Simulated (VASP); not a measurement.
# InSb4 (Im-3m) in VASP: further runs, part 2 of 2

VASP 6.6.1. Earlier steps stand in the parts before.

## 3. Single point, PBE

This run uses another cell than the first one, of 33.23 Å³/atom, 1.012 times its volume.

INCAR

```
SYSTEM = InSb4
ALGO = Normal
EDIFF = 1E-7
ENCUT = 520
GGA = PE
ISIF = 2
ISMEAR = 0
LASPH = .True.
LCHARG = .False.
LREAL = .False.
LWAVE = .False.
NBANDS = 24
NELM = 100
PREC = Accurate
SIGMA = 0.1
```

KPOINTS

```
k-points
0
Gamma
  4 4 4
  0 0 0
```

POSCAR

```
InSb4
1.0
   -3.4631125100      3.4631125100      3.4631125100
    3.4631125100     -3.4631125100      3.4631125100
    3.4631125100      3.4631125100     -3.4631125100
In Sb
1 4
Direct
    0.0000000000      0.0000000000      0.0000000000
    0.5000000000      0.5000000000      0.5000000000
    0.0000000000      0.0000000000      0.5000000000
    0.0000000000      0.5000000000      0.0000000000
    0.5000000000      0.0000000000      0.0000000000
```

Potentials or basis: VASP PAW PBE potentials, release 64 (In_d, Sb).

Started as:

```bash
cat potpaw_PBE.64/In_d/POTCAR potpaw_PBE.64/Sb/POTCAR > POTCAR
mpirun -np 1 vasp_std > vasp.out
```

OUTCAR:

```text
SYSTEM = InSb4
   EDIFF = 1E-7
   ENCUT = 520
   GGA = PE
   ISIF = 2
   ISMEAR = 0
   LASPH = .True.
   LREAL = .False.
   NELM = 100
   PREC = Accurate

 ion  position               nearest neighbor table
   1  0.000  0.000  0.000-   2 3.00   3 3.00   4 3.00   5 3.00   3 3.00   4 3.00   5 3.00   2 3.00

   2  0.500  0.500  0.500-   1 3.00   1 3.00   4 3.46   5 3.46   5 3.46   4 3.46   3 3.46   3 3.46

   3  0.000  0.000  0.500-   1 3.00   1 3.00   4 3.46   5 3.46   2 3.46   4 3.46   5 3.46   2 3.46

   4  0.000  0.500  0.000-   1 3.00   1 3.00   3 3.46   5 3.46   2 3.46   3 3.46   2 3.46   5 3.46

   5  0.500  0.000  0.000-   1 3.00   1 3.00   3 3.46   4 3.46   2 3.46   2 3.46   3 3.46   4 3.46

  LATTYP: Found a body centered cubic cell.
 ALAT       =     6.9262250200

  Lattice vectors:

 A1 = (  -3.4631125100,   3.4631125100,   3.4631125100)
 A2 = (   3.4631125100,  -3.4631125100,   3.4631125100)
 A3 = (   3.4631125100,   3.4631125100,  -3.4631125100)

Analysis of symmetry for initial positions (statically):
=====================================================================
 Subroutine PRICEL returns:
 Original cell was already a primitive cell.

 Routine SETGRP: Setting up the symmetry group for a
 body centered cubic supercell.

 Subroutine GETGRP returns: Found 48 space group operations
 (whereof 48 operations were pure point group operations)
 out of a pool of 48 trial point group operations.

The static configuration has the point symmetry O_h .

Analysis of symmetry for dynamics (positions and initial velocities):
=====================================================================
 Subroutine PRICEL returns:
 Original cell was already a primitive cell.

 Routine SETGRP: Setting up the symmetry group for a
 body centered cubic supercell.

 Subroutine GETGRP returns: Found 48 space group operations
 (whereof 48 operations were pure point group operations)
[... 110 lines left out ...]
     AMIX     =   0.40;   BMIX     =  1.00
     AMIX_MAG =   1.60;   BMIX_MAG =  1.00
  volume/ion in A,a.u.               =      33.23       224.23
  Fermi-wavevector in a.u.,A,eV,Ry     =   0.955197  1.805060 12.413969  0.912401
  Thomas-Fermi vector in A             =   2.084013
   LORBIT       =      0    0 simple, 1 ext, 2 COOP (PROOUT), +10 PAW based schemes
   GGA     = PE    functional components
   LHFCALC =     F    Hartree Fock is set to
   AEXX    =    0.0000 exact exchange contribution
   IVDW    =     0    specifies the selected vdW correction
   LEPSILON=     F    determine dielectric tensor
   LRPA    =     F    only Hartree local field effects (RPA)
 non-spin polarized calculation
 Gauss-broadening in eV      SIGMA  =   0.10
  energy-cutoff  :      520.00
  volume of cell :      166.13
 maximum number of plane-waves:      4508
 NGX is ok and might be reduce to    48
   NGX = 23   NGY = 23   NGZ = 23

 number of electron      33.0000006 magnetization

 Free energy of the ion-electron system (eV)
  ---------------------------------------------------
  ext. energy  EPLUGINS =         0.00000000
  ---------------------------------------------------
  free energy    TOTEN  =       -17.44604991 eV

  energy without entropy =      -17.43541393  energy(sigma->0) =      -17.44073192

 E-fermi :   5.6981     XC(G=0):  -9.0710

 val. band max:        5.5970357127   @ k =   0.2500   0.2500   0.0000
 cond. band min:       5.7755225688   @ k =   0.5000   0.0000   0.0000
 fundamental gap:      0.1784868560
 Fermi energy:         5.6980990021

 k-point     1 :       0.0000    0.0000    0.0000
  band No.  band energies     occupation
      1      -9.1044      2.00000
      2      -9.1044      2.00000
      3      -9.1044      2.00000
      4      -9.0017      2.00000
      5      -9.0017      2.00000
      6      -5.7530      2.00000
[... 205 lines left out ...]
     23       8.8761      0.00000
     24       8.8761      0.00000

------------------------ aborting loop because EDIFF is reached ----------------------------------------

  FORCE on cell =-STRESS in cart. coord.  units (eV):
  Direction    XX          YY          ZZ          XY          YZ          ZX
  --------------------------------------------------------------------------------------
  -------------------------------------------------------------------------------------
  Total       -0.4797683     -0.4797683     -0.4797683      0.0000000     -0.0000000      0.0000000
  in kB       -4.6268170     -4.6268170     -4.6268170      0.0000000     -0.0000000      0.0000000
  external PRESSURE =      -4.6268170 kB  Pullay stress =       0.0000000 kB

 VOLUME and BASIS-vectors are now :
 -----------------------------------------------------------------------------
  energy-cutoff  :      520.00
  volume of cell :      166.13
      direct lattice vectors                 reciprocal lattice vectors
    -3.463112510  3.463112510  3.463112510     0.000000000  0.144378792  0.144378792
     3.463112510 -3.463112510  3.463112510     0.144378792  0.000000000  0.144378792
     3.463112510  3.463112510 -3.463112510     0.144378792  0.144378792  0.000000000

 POSITION                                       TOTAL-FORCE (eV/Angst)
 -----------------------------------------------------------------------------------
      0.00000      0.00000      0.00000         0.000000      0.000000     -0.000000
      1.73156      1.73156      1.73156         0.000000     -0.000000      0.000000
      1.73156      1.73156     -1.73156        -0.000000      0.000000     -0.000000
      1.73156     -1.73156      1.73156        -0.000000     -0.000000     -0.000000
     -1.73156      1.73156      1.73156         0.000000     -0.000000     -0.000000
 -----------------------------------------------------------------------------------
    total drift:                                0.000000      0.000000     -0.000000

  FREE ENERGIE OF THE ION-ELECTRON SYSTEM (eV)
  ---------------------------------------------------
  free  energy   TOTEN  =       -17.4460499071 eV

  energy  without entropy=      -17.4354139344  energy(sigma->0) =      -17.44073192
```

stdout:

```text
POSCAR found type information on POSCAR InSb
 POSCAR found :  2 types and       5 ions
 scaLAPACK will be used
 LDA part: xc-table for (Slater+PW92), standard interpolation
 POSCAR, INCAR and KPOINTS ok, starting setup
 FFT: planning ... GRIDC
 FFT: planning ... GRID_SOFT
 FFT: planning ... GRID
 WAVECAR not read
 entering main loop
```

Run time: 35 s. Hardware: 1 thread of AMD EPYC 7R13 (Zen 3), shared host; peak memory 0.28 GiB.

What came out:

- Free energy: -17.4460 eV
- Pressure: -0.5 GPa

Levels at points of the mesh, in eV from the Fermi level:
```
           k point  band 13  band 14  band 15  band 16  band 17  band 18  band 19  band 20
(0.00, 0.00, 0.00)    -3.20    -2.72    -2.72    -2.72     1.50     1.50     1.50     2.57
(0.50, 0.00, 0.00)    -1.90    -1.18    -1.16    -1.13    -0.27     0.08     0.35     1.92
(0.50, 0.50, 0.50)    -1.67    -1.67    -1.67     2.18     2.18     2.18     2.79     2.79
```

Caveat: spin-orbit coupling is left out, which moves the levels of the heavy elements.

## 4. Relaxation of cell and atoms, PBE

This run uses another cell than the first one, of 33.23 Å³/atom, 1.012 times its volume.

INCAR

```
SYSTEM = InSb4
ALGO = Normal
EDIFF = 1E-7
EDIFFG = -0.04
ENCUT = 600
GGA = PE
IBRION = 2
ISIF = 3
ISMEAR = 0
LASPH = .True.
LCHARG = .False.
LREAL = .False.
LWAVE = .False.
NELM = 60
NSW = 90
PREC = Accurate
SIGMA = 0.1
```

KPOINTS is that of step 3.

POSCAR is that of step 3.

Started as:

```bash
cat potpaw_PBE.64/In_d/POTCAR potpaw_PBE.64/Sb/POTCAR > POTCAR
mpirun -np 1 vasp_std > vasp.out
```

It took 2.3 min on 1 thread of AMD EPYC 7R13 (Zen 3), shared host; peak memory 0.31 GiB.

Results (log left out):

* Free energy: -17.4154 eV
* Relaxed volume: 32.78 Å³/atom
* Relaxed cell: a = 5.971 Å, b = 5.971 Å, c = 5.971 Å, α = 109.47°, β = 109.47°, γ = 109.47°
* Space group after relaxing (to 0.05 Å): Im-3m (No. 229)
* Energy gained by relaxing: 0.4 meV/atom
* Ionic steps: 2
* Pressure after relaxing: 0.2 GPa

Step by step:
```csv
step,energy change (eV),largest force (eV/Å),pressure (GPa),volume (Å³)
1,0.0000,0.0000,-0.45,166.13
2,-0.0021,0.0000,0.16,163.89
```

Final structure:
```cif
data_structure
_symmetry_space_group_name_H-M 'P 1'
_symmetry_Int_Tables_number 1
_cell_length_a 5.9711
_cell_length_b 5.9711
_cell_length_c 5.9711
_cell_angle_alpha 109.471
_cell_angle_beta 109.471
_cell_angle_gamma 109.471
_cell_volume 163.89
loop_
_atom_site_label
_atom_site_type_symbol
_atom_site_fract_x
_atom_site_fract_y
_atom_site_fract_z
_atom_site_occupancy
In1 In 0.00000 0.00000 0.00000 1
Sb1 Sb 0.50000 0.50000 0.50000 1
Sb2 Sb 0.00000 0.00000 0.50000 1
Sb3 Sb 0.00000 0.50000 0.00000 1
Sb4 Sb 0.50000 0.00000 0.00000 1
```

Levels at points of the mesh, in eV from the Fermi level:
| k point | band 14 | band 15 | band 16 | band 17 | band 18 | band 19 |
| --- | --- | --- | --- | --- | --- | --- |
| (0.00, 0.00, 0.00) | -2.80 | -2.80 | -2.80 | 1.49 | 1.49 | 1.49 |
| (0.50, 0.00, 0.00) | -1.24 | -1.19 | -1.18 | -0.30 | 0.04 | 0.33 |
| (0.50, 0.50, 0.50) | -1.73 | -1.73 | 2.15 | 2.15 | 2.15 | 2.81 |

Caveat: the bands computed are all filled at some k points, so no gap is given; spin-orbit coupling is left out, which moves the levels of the heavy elements.

## 5. Summary

```csv
task,cell,cutoff (eV),gap on the mesh (eV),pressure (GPa)
single point,"a = 5.974 Å, angles 109.5°, 5 atoms",520,none,0.1
single point,"a = 5.998 Å, angles 109.5°, 5 atoms",520,none,-0.5
relaxation of cell and atoms,"relaxed from a = 5.998 Å, angles 109.5°, 5 atoms",600,-,0.2
```

Alike in all rows: level PBE; potentials or basis VASP PAW PBE potentials, release 64 (In_d, Sb); no spin polarisation; k mesh 4 × 4 × 4; smearing gaussian 0.1 eV.

Caveats: spin-orbit coupling is left out, which moves the levels of the heavy elements; the bands computed are all filled at some k points, so no gap is given (some runs).

Absolute energies hang on the potentials; compare differences alone.

Refining the calculation:

The output of one of the VASP runs behind these results (InSb4, PBE, 4×4×4 mesh) holds a warning:

```
Your highest band is occupied at some k-points! Unless you are
performing a calculation for an insulator or semiconductor, without
unoccupied bands, you have included TOO FEW BANDS!! Please increase
the parameter NBANDS in file INCAR to ensure that the highest band
is unoccupied at all k-points. It is always recommended to include
a few unoccupied bands to accelerate the convergence of
molecular-dynamics runs (even for insulators or semiconductors),
since the presence of unoccupied bands improves wavefunction
prediction and helps to suppress 'band-crossings'.
```

With 20 bands the highest one wasn't always empty. A run without an empty band can't tell whether further states should be occupied, and if they should, its results are off.

The run was repeated with this line in the INCAR, all else as before:

```
NBANDS = 28
```

The warning no longer appears.

|  | first run | second run |
| --- | --- | --- |
| energy per atom, σ → 0 (eV) | -3.4822 | -3.4885 |
| relaxed volume per atom (Å³) | 32.78 | 32.77 |
| relaxed length of the first cell vector (Å) | 5.971 | 5.971 |

With the change the energy per atom falls by 0.0063 eV. As far as this setting goes, the second run's values are the better ones. The other settings and the input cell are as before, and weren't tested.

Both runs used VASP 6.6.1, the later one in a build with local bug fixes that don't change this comparison. The second took 63 s on one core of an Intel Xeon 6975P-C, on a shared host.
